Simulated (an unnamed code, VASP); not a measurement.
**WSeS in two plane-wave programs**

One calculation is typed for both programs; each brings its own data sets. How far apart do they land? The cell is taken from a series of runs on this material, whose earlier steps may have relaxed, scaled, displaced or heated it; both programs get it as it stands.

Method: plane waves, with VASP 6.6.1 beside it; PBEsol, in the unnamed code.

## (1) Set-up

The cell holds 3 atoms: 1 W, 1 S and 1 Se. Cell: a = 3.303 Å, b = 3.303 Å, c = 30.400 Å, α = 90.0°, β = 90.0°, γ = 120.0°. Vacuum lies along c.

## (2) VASP: zone-centre phonons, PBEsol, pair 1

Second derivatives magnify differences that forces hide, and they need a tight electronic threshold.

Lines of VASP's logs that name or quote its potential files are left out.

The input, INCAR:

```
SYSTEM = WSeS
PREC = Accurate
ENCUT = 600
EDIFF = 1E-08
NELM = 120
ISMEAR = 0
SIGMA = 0.01
LREAL = .FALSE.
ALGO = Normal
GGA = PS
NBANDS = 15
LASPH = .TRUE.
LORBIT = 11
LWAVE = .FALSE.
LCHARG = .FALSE.
ISIF = 2
LDIPOL = .TRUE.
IDIPOL = 3
DIPOL = 0.5 0.5 0.328
LVHAR = .TRUE.
IBRION = 8
GGA_COMPAT = .FALSE.
EFERMI = MIDGAP
NELMDL = -8
KPAR = 2
```

The input, POSCAR:

```
WSeS
1.0
    3.3032061050      0.0000000000      0.0000000000
   -1.6516030525      2.8606604009      0.0000000000
    0.0000000000      0.0000000000     30.4000000000
W S Se
1 1 1
Direct
    0.3333333333      0.6666666667      0.3297372128
    0.6666666667      0.3333333333      0.3790439123
    0.6666666667      0.3333333333      0.2747715063
```

The input, KPOINTS:

```
Automatic mesh
0
Gamma
12 12 1
0 0 0
```

The projector-augmented-wave data sets are W, S and Se (PBE family, release 64).

Started as:

```sh
$ mpirun -np 2 vasp_std
```

Numbers of over 12 decimals in the logs are rounded to 6 here.

The program printed:

```text
[banner, memory and clock lines left out]
running    2 mpi-ranks, on    1 nodes
 distrk:  each k-point on    1 cores,    2 groups
 distr:  one band on    1 cores,    1 groups

 POSCAR found type information on POSCAR W S Se
 POSCAR found :  3 types and       3 ions
|                                                                             |
|               ----> ADVICE to this user running VASP <----                  |
|                                                                             |
|     You enforced a specific xc type in the INCAR file but a different       |
|     [... a line on the potential file left out ...]
|     I HOPE YOU KNOW WHAT YOU ARE DOING!                                     |
|                                                                             |

 LDA part: xc-table for (Slater+PW92), standard interpolation
 POSCAR, INCAR and KPOINTS ok, starting setup
 FFT: planning ... GRIDC
 FFT: planning ... GRID_SOFT
 FFT: planning ... GRID
 WAVECAR not read
 entering main loop
       N       E                     dE             d eps       ncg     rms          rms(c)
DAV:   1     0.142452310417E+03    0.14245E+03   -0.59748E+03   570   0.935E+02
DAV:   2    -0.570168349642E+01   -0.14815E+03   -0.13661E+03   943   0.161E+02
DAV:   3    -0.250529297876E+02   -0.19351E+02   -0.19207E+02   822   0.725E+01
DAV:   4    -0.254794396809E+02   -0.42651E+00   -0.42448E+00   746   0.138E+01
DAV:   5    -0.254889287036E+02   -0.94890E-02   -0.94851E-02   775   0.196E+00
DAV:   6    -0.254892781557E+02   -0.34945E-03   -0.34944E-03   775   0.387E-01
DAV:   7    -0.254892930632E+02   -0.14908E-04   -0.14907E-04   811   0.761E-02
DAV:   8    -0.254892938467E+02   -0.78343E-06   -0.78337E-06   806   0.171E-02    0.242E+01
DAV:   9    -0.244104166367E+02    0.10789E+01   -0.30443E+00   897   0.127E+01    0.990E+00
DAV:  10    -0.242737950797E+02    0.13662E+00   -0.10330E+00   766   0.816E+00    0.549E+00
DAV:  11    -0.241945053102E+02    0.79290E-01   -0.15619E-01   752   0.344E+00    0.727E-01
DAV:  12    -0.241933780104E+02    0.11273E-02   -0.26833E-02   794   0.112E+00    0.263E-01
DAV:  13    -0.241922119490E+02    0.11661E-02   -0.40175E-03   801   0.471E-01    0.165E-01
DAV:  14    -0.241921066214E+02    0.10533E-03   -0.42191E-04   801   0.153E-01    0.773E-02
[...]
DAV:  25    -0.241925230770E+02   -0.29022E-05   -0.74439E-08   702   0.859E-04    0.397E-04
DAV:  26    -0.241925241680E+02   -0.10911E-05   -0.14156E-08   665   0.406E-04    0.150E-04
DAV:  27    -0.241925247726E+02   -0.60461E-06   -0.50301E-09   654   0.238E-04    0.980E-05
DAV:  28    -0.241925251884E+02   -0.41582E-06   -0.34511E-09   646   0.168E-04    0.108E-04
DAV:  29    -0.241925253167E+02   -0.12827E-06   -0.16529E-10   642   0.926E-05    0.608E-05
DAV:  30    -0.241925253561E+02   -0.39350E-07    0.53751E-10   621   0.626E-05    0.307E-05
DAV:  31    -0.241925253699E+02   -0.13845E-07    0.68337E-10   593   0.282E-05    0.137E-05
DAV:  32    -0.241925253740E+02   -0.41151E-08    0.74120E-10   593   0.195E-05
   1 F= -.24192525E+02 E0= -.24192525E+02  d E =0.000000E+00
 Linear response reoptimize wavefunctions to high precision
DAV:   1    -0.241925253753E+02   -0.12311E-08    0.75028E-10   607   0.103E-05
DAV:   2    -0.241925253752E+02    0.47294E-10    0.75990E-10   621   0.412E-06
 Linear response DOF=           6
 Linear response progress:
  Degree of freedom:   1/  6
       N       E                     dE             d eps       ncg     rms          rms(c)
RMM:   1    -0.115020824433E+00   -0.11502E+00   -0.10395E-01  4054   0.176E+00
RMM:   2    -0.110416553036E+00    0.46043E-02   -0.32814E-03  3455   0.356E-01    0.173E-01
RMM:   3    -0.109897369554E+00    0.51918E-03   -0.30950E-04  3503   0.940E-02    0.104E-01
RMM:   4    -0.109738397487E+00    0.15897E-03   -0.36606E-04  3453   0.113E-01    0.133E-02
RMM:   5    -0.109773661092E+00   -0.35264E-04   -0.58942E-06  3863   0.156E-02    0.362E-03
[...]
RMM:   1    -0.161520248668E+00   -0.16152E+00   -0.13203E-01  1226   0.204E+00
RMM:   2    -0.145955872336E+00    0.15564E-01   -0.67289E-03   961   0.524E-01    0.251E-01
RMM:   3    -0.141976996784E+00    0.39789E-02   -0.10467E-02   959   0.372E-01    0.132E-01
RMM:   4    -0.141456706467E+00    0.52029E-03   -0.70049E-04   931   0.131E-01    0.740E-02
RMM:   5    -0.141510239657E+00   -0.53533E-04   -0.35301E-04   945   0.929E-02    0.377E-02
RMM:   6    -0.141610165441E+00   -0.99926E-04   -0.28543E-05  1011   0.259E-02    0.223E-02
RMM:   7    -0.141731618253E+00   -0.12145E-03   -0.90586E-06   974   0.157E-02    0.643E-03
RMM:   8    -0.141723316148E+00    0.83021E-05   -0.34914E-07   972   0.333E-03    0.334E-03
RMM:   9    -0.141772695871E+00   -0.49380E-04   -0.30917E-06  1007   0.656E-03    0.871E-04
RMM:  10    -0.141781700476E+00   -0.90046E-05   -0.28914E-07   987   0.188E-03    0.567E-04
RMM:  11    -0.141797612893E+00   -0.15912E-04   -0.75723E-07  1045   0.227E-03    0.309E-04
RMM:  12    -0.141799269378E+00   -0.16565E-05   -0.11906E-07  1058   0.793E-04    0.189E-04
RMM:  13    -0.141802670960E+00   -0.34016E-05   -0.31680E-07  1094   0.102E-03    0.113E-04
RMM:  14    -0.141802418042E+00    0.25292E-06   -0.41357E-08  1092   0.378E-04    0.105E-04
[...]
RMM:   8    -0.950683688189E-01    0.14194E-05   -0.13810E-07  4044   0.349E-04    0.125E-04
RMM:   9    -0.950677158181E-01    0.65300E-06   -0.11416E-07  4082   0.127E-04    0.694E-05
RMM:  10    -0.950677460180E-01   -0.30200E-07   -0.84192E-09  4110   0.697E-05    0.744E-06
RMM:  11    -0.950677783987E-01   -0.32381E-07    0.29497E-08  4161   0.544E-05    0.537E-06
RMM:  12    -0.950677853139E-01   -0.69152E-08    0.42832E-08  4029   0.514E-05    0.134E-06
 first order change of Fermi-energy   0.13307E-03
 force on displaced ion       2 direction 1 :  -9.845  -0.000   0.000
 Linear response progress:
  Degree of freedom:   4/  6
       N       E                     dE             d eps       ncg     rms          rms(c)
RMM:   1    -0.187759064569E+00   -0.18776E+00   -0.16023E-01  1575   0.238E+00
RMM:   2    -0.147958617235E+00    0.39800E-01   -0.11797E-02   959   0.724E-01    0.362E-01
RMM:   3    -0.143373364580E+00    0.45853E-02   -0.12879E-02  1004   0.419E-01    0.283E-01
RMM:   4    -0.142794328009E+00    0.57904E-03   -0.95042E-04   925   0.145E-01    0.151E-01
RMM:   5    -0.142979465902E+00   -0.18514E-03   -0.22777E-04   987   0.748E-02    0.498E-02
RMM:   6    -0.143090780272E+00   -0.11131E-03   -0.28580E-05  1003   0.243E-02    0.139E-02
RMM:   7    -0.143196031019E+00   -0.10525E-03   -0.36365E-06   968   0.940E-03    0.536E-03
RMM:   8    -0.143286076094E+00   -0.90045E-04   -0.21597E-06  1004   0.634E-03    0.238E-03
RMM:   9    -0.143347968753E+00   -0.61893E-04   -0.18934E-06   973   0.478E-03    0.113E-03
RMM:  10    -0.143398056440E+00   -0.50088E-04   -0.10100E-06  1007   0.321E-03    0.572E-04
RMM:  11    -0.143416677555E+00   -0.18621E-04   -0.87871E-07  1048   0.207E-03    0.307E-04
RMM:  12    -0.143420417291E+00   -0.37397E-05   -0.69924E-07  1059   0.136E-03    0.148E-04
RMM:  13    -0.143426029476E+00   -0.56122E-05   -0.27220E-08  1064   0.897E-04    0.877E-05
RMM:  14    -0.143424505708E+00    0.15238E-05   -0.76921E-08  1098   0.536E-04    0.511E-05
[...]
RMM:  19    -0.143421321438E+00    0.13140E-06   -0.28818E-08  1026   0.623E-05    0.294E-06
RMM:  20    -0.143421287440E+00    0.33999E-07    0.64163E-08   998   0.562E-05    0.136E-06
RMM:  21    -0.143421307896E+00   -0.20457E-07   -0.23072E-09   987   0.530E-05    0.877E-07
RMM:  22    -0.143421353593E+00   -0.45696E-07    0.99524E-09   990   0.531E-05    0.624E-07
RMM:  23    -0.143421395075E+00   -0.41482E-07   -0.23919E-08   963   0.520E-05    0.461E-07
RMM:  24    -0.143421434551E+00   -0.39476E-07   -0.50013E-11   966   0.520E-05    0.284E-07
RMM:  25    -0.143421457606E+00   -0.23055E-07    0.10154E-08   915   0.517E-05    0.170E-07
RMM:  26    -0.143421462175E+00   -0.45690E-08    0.27501E-09   866   0.515E-05    0.888E-08
 first order change of Fermi-energy  -0.39626E+00
 force on displaced ion       2 direction 3 :  -0.000   0.000 -18.723
 Linear response progress:
  Degree of freedom:   5/  6
       N       E                     dE             d eps       ncg     rms          rms(c)
RMM:   1    -0.712836570021E-01   -0.71284E-01    0.41868E-02  5312   0.150E+00
RMM:   2    -0.704044567854E-01    0.87920E-03   -0.19012E-03  3624   0.300E-01    0.960E-02
RMM:   3    -0.704849158660E-01   -0.80459E-04   -0.76879E-05  3672   0.484E-02    0.575E-02
RMM:   4    -0.706268791540E-01   -0.14196E-03   -0.32525E-05  3785   0.327E-02    0.725E-03
RMM:   5    -0.705912133936E-01    0.35666E-04   -0.13467E-06  3829   0.677E-03    0.207E-03
RMM:   6    -0.705812543068E-01    0.99591E-05   -0.12017E-07  4009   0.185E-03    0.569E-04
RMM:   7    -0.705845737018E-01   -0.33194E-05   -0.35507E-08  3874   0.764E-04    0.148E-04
RMM:   8    -0.705840902516E-01    0.48345E-06   -0.34306E-08  4072   0.175E-04    0.331E-05
RMM:   9    -0.705838649516E-01    0.22530E-06   -0.25683E-08  4146   0.614E-05    0.139E-05
RMM:  10    -0.705837491808E-01    0.11577E-06    0.55341E-10  4041   0.420E-05    0.343E-06
RMM:  11    -0.705837495206E-01   -0.33985E-09   -0.19202E-08  4138   0.312E-05    0.278E-06
 first order change of Fermi-energy   0.11489E-03
 force on displaced ion       3 direction 1 :  -8.820  -0.000  -0.000
 Linear response progress:
  Degree of freedom:   6/  6
       N       E                     dE             d eps       ncg     rms          rms(c)
RMM:   1    -0.140357745286E+00   -0.14036E+00    0.88215E-02  1588   0.194E+00
RMM:   2    -0.124518020639E+00    0.15840E-01   -0.10123E-02   983   0.658E-01    0.305E-01
RMM:   3    -0.120352226162E+00    0.41658E-02   -0.12453E-02  1008   0.388E-01    0.214E-01
RMM:   4    -0.119719925171E+00    0.63230E-03   -0.68642E-04   941   0.131E-01    0.146E-01
RMM:   5    -0.119892045384E+00   -0.17212E-03   -0.47655E-04   986   0.968E-02    0.384E-02
RMM:   6    -0.119939393721E+00   -0.47348E-04   -0.51527E-05   977   0.349E-02    0.221E-02
RMM:   7    -0.120088362755E+00   -0.14897E-03   -0.10124E-05   952   0.173E-02    0.531E-03
RMM:   8    -0.120103636474E+00   -0.15274E-04   -0.58423E-07   987   0.383E-03    0.306E-03
RMM:   9    -0.120180164264E+00   -0.76528E-04   -0.23733E-06   981   0.552E-03    0.131E-03
RMM:  10    -0.120234722822E+00   -0.54559E-04   -0.13455E-06  1012   0.366E-03    0.655E-04
RMM:  11    -0.120261173345E+00   -0.26451E-04   -0.82976E-07  1072   0.243E-03    0.344E-04
RMM:  12    -0.120270005346E+00   -0.88320E-05   -0.68488E-07  1078   0.176E-03    0.275E-04
RMM:  13    -0.120272410423E+00   -0.24051E-05   -0.35686E-07  1102   0.777E-04    0.112E-04
RMM:  14    -0.120271762031E+00    0.64839E-06   -0.92944E-09  1096   0.589E-04    0.616E-05
[...]
RMM:  18    -0.120267794456E+00    0.50957E-06    0.64511E-09  1046   0.594E-05    0.506E-06
RMM:  19    -0.120267638870E+00    0.15559E-06    0.32214E-08  1043   0.449E-05    0.260E-06
RMM:  20    -0.120267616740E+00    0.22130E-07    0.31558E-08  1009   0.377E-05    0.149E-06
RMM:  21    -0.120267677600E+00   -0.60860E-07    0.22209E-08  1012   0.354E-05    0.157E-06
RMM:  22    -0.120267740266E+00   -0.62666E-07   -0.85632E-09   977   0.334E-05    0.108E-06
RMM:  23    -0.120267786893E+00   -0.46627E-07   -0.80681E-09  1006   0.333E-05    0.477E-07
RMM:  24    -0.120267828083E+00   -0.41190E-07   -0.28673E-09   979   0.324E-05    0.781E-07
RMM:  25    -0.120267831920E+00   -0.38374E-08   -0.38373E-09   834   0.318E-05    0.362E-07
 first order change of Fermi-energy  -0.10999E+01
 force on displaced ion       3 direction 3 :  -0.000   0.000 -18.119
 Linear response finished
```

OUTCAR, selected parts (step 2):

```text
ion  position               nearest neighbor table
   1  0.333  0.667  0.330-   2 2.43   2 2.43   2 2.43   3 2.54   3 2.54   3 2.54
   2  0.667  0.333  0.379-   1 2.43   1 2.43   1 2.43
   3  0.667  0.333  0.275-   1 2.54   1 2.54   1 2.54

  LATTYP: Found a hexagonal cell.
 ALAT       =     3.3032061050
 C/A-ratio  =     9.2031798906

 Subroutine GETGRP returns: Found  6 space group operations
 (whereof  6 operations were pure point group operations)

The static configuration has the point symmetry C_3v.

 Found     19 irreducible k-points:

   k-points           NKPTS =     19   k-points in BZ     NKDIM =     19   number of bands    NBANDS=     15

   dimension x,y,z NGX =    28 NGY =   28 NGZ =  250
   dimension x,y,z NGXF=    56 NGYF=   56 NGZF=  500

   ENCUT  =  600.0 eV  44.10 Ry    6.64 a.u.   6.60  6.60 60.72*2*pi/ulx,y,z

   NELECT =      18.0000    total number of electrons

 k-points in reciprocal lattice and weights: Automatic mesh
   0.00000000  0.00000000  0.00000000       0.007
   0.08333333  0.00000000  0.00000000       0.042
   0.16666667  0.00000000  0.00000000       0.042
   0.25000000  0.00000000  0.00000000       0.042
   0.33333333  0.00000000  0.00000000       0.042
   0.41666667  0.00000000  0.00000000       0.042
   0.50000000  0.00000000  0.00000000       0.021
   0.08333333  0.08333333  0.00000000       0.042
   0.16666667  0.08333333  0.00000000       0.083
[...]
0.33333333  0.25000000  0.00000000       0.083
   0.33333333  0.33333333  0.00000000       0.014

 dipolmoment           0.000000      0.000000      0.034570 electrons x Angstroem

 average (electrostatic) potential at core
       1 -48.8309       2 -94.7852       3 -61.4150

  Total       -2.7828110     -2.7828110     -0.1032214      0.0000000      0.0000000     -0.0000000
  in kB      -15.5209657    -15.5209657     -0.5757115      0.0000000      0.0000000     -0.0000000
  external PRESSURE =     -10.5392143 kB  Pullay stress =       0.0000000 kB

  energy-cutoff  :      600.00
  volume of cell :      287.26
      direct lattice vectors                 reciprocal lattice vectors
     3.303206105  0.000000000  0.000000000     0.302736181  0.174784815  0.000000000
    -1.651603053  2.860660401  0.000000000     0.000000000  0.349569631  0.000000000
     0.000000000  0.000000000 30.400000000     0.000000000  0.000000000  0.032894737

 POSITION                                       TOTAL-FORCE (eV/Angst)
 -----------------------------------------------------------------------------------
     -0.00000      1.90711     10.02401         0.000000     -0.000000      0.010289
      1.65160      0.95355     11.52293         0.000000      0.000000     -0.036035
      1.65160      0.95355      8.35305        -0.000000      0.000000      0.025746
 -----------------------------------------------------------------------------------
    total drift:                               -0.000000      0.000000     -0.000044

 Eigenvectors and eigenvalues of the dynamical matrix
 ----------------------------------------------------

   1 f  =   12.769639 THz    80.234010 2PiTHz  425.949319 cm-1    52.810961 meV
             X         Y         Z           dx          dy          dz
     -0.000000  1.907107 10.024011    -0.000000    0.000000   -0.379452
      1.651603  0.953553 11.522935     0.000000   -0.000000    0.921037
      1.651603  0.953553  8.353054     0.000000   -0.000000    0.087794

   2 f  =    9.609282 THz    60.376902 2PiTHz  320.531161 cm-1    39.740781 meV
             X         Y         Z           dx          dy          dz
     -0.000000  1.907107 10.024011     0.000001   -0.462830   -0.000000
      1.651603  0.953553 11.522935    -0.000001    0.873745    0.000000
      1.651603  0.953553  8.353054    -0.000000    0.149529   -0.000000

   3 f  =    9.609282 THz    60.376902 2PiTHz  320.531161 cm-1    39.740781 meV
             X         Y         Z           dx          dy          dz
     -0.000000  1.907107 10.024011     0.462830    0.000001   -0.000000
      1.651603  0.953553 11.522935    -0.873745   -0.000001    0.000000
      1.651603  0.953553  8.353054    -0.149529   -0.000000    0.000000

   4 f  =    8.420680 THz    52.908693 2PiTHz  280.883651 cm-1    34.825119 meV
             X         Y         Z           dx          dy          dz
     -0.000000  1.907107 10.024011    -0.000000   -0.000000    0.403008
      1.651603  0.953553 11.522935    -0.000000   -0.000000    0.249953
      1.651603  0.953553  8.353054     0.000000    0.000000   -0.880402

   5 f  =    5.961818 THz    37.459206 2PiTHz  198.864838 cm-1    24.656086 meV
             X         Y         Z           dx          dy          dz
     -0.000000  1.907107 10.024011     0.000008    0.402712   -0.000000
      1.651603  0.953553 11.522935     0.000007    0.357522   -0.000000
      1.651603  0.953553  8.353054    -0.000016   -0.842616   -0.000000

   6 f  =    5.961818 THz    37.459206 2PiTHz  198.864838 cm-1    24.656086 meV
             X         Y         Z           dx          dy          dz
     -0.000000  1.907107 10.024011    -0.402712    0.000008    0.000000
      1.651603  0.953553 11.522935    -0.357522    0.000007   -0.000000
      1.651603  0.953553  8.353054     0.842616   -0.000016    0.000000

   7 f/i=    0.000994 THz     0.006248 2PiTHz    0.033168 cm-1     0.004112 meV
             X         Y         Z           dx          dy          dz
     -0.000000  1.907107 10.024011     0.334195   -0.715490   -0.000000
      1.651603  0.953553 11.522935     0.139558   -0.298785   -0.000000
      1.651603  0.953553  8.353054     0.218936   -0.468728   -0.000000

   8 f/i=    0.000994 THz     0.006248 2PiTHz    0.033168 cm-1     0.004112 meV
             X         Y         Z           dx          dy          dz
     -0.000000  1.907107 10.024011     0.715490    0.334195    0.000000
      1.651603  0.953553 11.522935     0.298785    0.139558    0.000000
      1.651603  0.953553  8.353054     0.468728    0.218936    0.000000

   9 f/i=    0.785819 THz     4.937447 2PiTHz   26.212106 cm-1     3.249885 meV
             X         Y         Z           dx          dy          dz
     -0.000000  1.907107 10.024011     0.000000    0.000000   -0.832827
      1.651603  0.953553 11.522935     0.000000    0.000000   -0.298689
      1.651603  0.953553  8.353054     0.000000    0.000000   -0.466030

 ELASTIC MODULI CONTR FROM IONIC RELAXATION (kBar)
 Direction    XX          YY          ZZ          XY          YZ          ZX
 --------------------------------------------------------------------------------
 XX         -82.8721    -60.4444   -195.0044      0.0000      2.6978     -0.0000
 YY         -60.4444    -82.8721   -195.0044     -0.0000     -2.6978     -0.0000
 ZZ        -195.0044   -195.0044   -531.6805     -0.0000      0.0000     -0.0000
 XY           0.0000     -0.0000     -0.0000    -11.2139     -0.0000      2.2730
 YZ           2.6978     -2.6978      0.0000     -0.0000   -261.6136     -0.0000
 ZX          -0.0000     -0.0000     -0.0000      2.2730     -0.0000   -225.3841
 --------------------------------------------------------------------------------

 vacuum level on the upper side and lower side of the slab         2.469         1.807
```

This run has no spin polarisation, so a moment on W, if there is one, isn't seen. The gap is read on the k-mesh alone, so it is an upper bound where the band edges lie off the mesh. Energies printed during the response cycles are not total energies of the cell. The PAW data sets were made with PBE, which is usual practice but a small mismatch for other functionals. The data set W keeps the semicore shell frozen, which is cheaper and a little less accurate.

## A fault in the set-up: the dipole correction in a response run

The input of VASP's phonon run in step 2 combines linear response (IBRION = 8) with the dipole correction (LDIPOL). VASP doesn't warn of that, but in this version the combination can spoil the modes that move atoms along the normal. The modes show it: a free slab can be moved in any direction at no cost, so three of them must be zero, yet only two lie within 10 cm⁻¹ of zero.

The rerun leaves the dipole correction out. Changes to INCAR:

```diff
-LDIPOL = .TRUE.
-IDIPOL = 3
-DIPOL = 0.5 0.5 0.328
-LVHAR = .TRUE.
-KPAR = 2
+KPAR = 8
```

KPAR shares the k points among the ranks. The runs side by side:

| run | LDIPOL |
| --- | --- |
| first run | on |
| rerun | off |
| finite displacements | on |

The modes in cm⁻¹, with imaginary ones negative and each column sorted, so that a row need not be the same vibration throughout:

| no. | first run | rerun | finite displacements |
| --- | --- | --- | --- |
| 1 | -26.2 | 0.0 | 0.0 |
| 2 | 0.0 | 0.0 | 0.0 |
| 3 | 0.0 | 0.0 | 0.0 |
| 4 | 198.9 | 198.9 | 198.8 |
| 5 | 198.9 | 198.9 | 198.8 |
| 6 | 280.9 | 278.7 | 278.6 |
| 7 | 320.5 | 320.5 | 320.5 |
| 8 | 320.5 | 320.5 | 320.5 |
| 9 | 425.9 | 408.9 | 408.8 |

Finite displacements (IBRION = 6) are an independent check, and do work with the dipole correction. Row by row, the rerun and that check differ by at most 0.1 cm⁻¹. The first run was on 2 MPI ranks of Intel Xeon 6975P-C (Granite Rapids), shared host. The new runs used another build of VASP 6.6.1, on 8 MPI ranks of AMD EPYC (Zen 4) in a virtual machine, shared host.

Row by row, the first run and the rerun differ most at no. 1 (-26.2 against 0.0 cm⁻¹) and no. 9 (425.9 against 408.9 cm⁻¹). The new values replace the first ones. The other numbers above are still those of the first settings.

(Continued in part 2 of 2.)

[Lines on the potential files, build, host, timing and source positions are cut from VASP's logs without a mark.]

[Logs are printed without paths, hosts, clocks, repeated set-up lines and the standing remarks that a program may print on its own settings, such as how far it seeks lower states.]

[Hosts, paths, dates, database ids (printed as entryN), source tags and the programs' standing remarks are cut or masked in the printed files.]

[VASP runs that did not converge can be left out without a line of their own.]
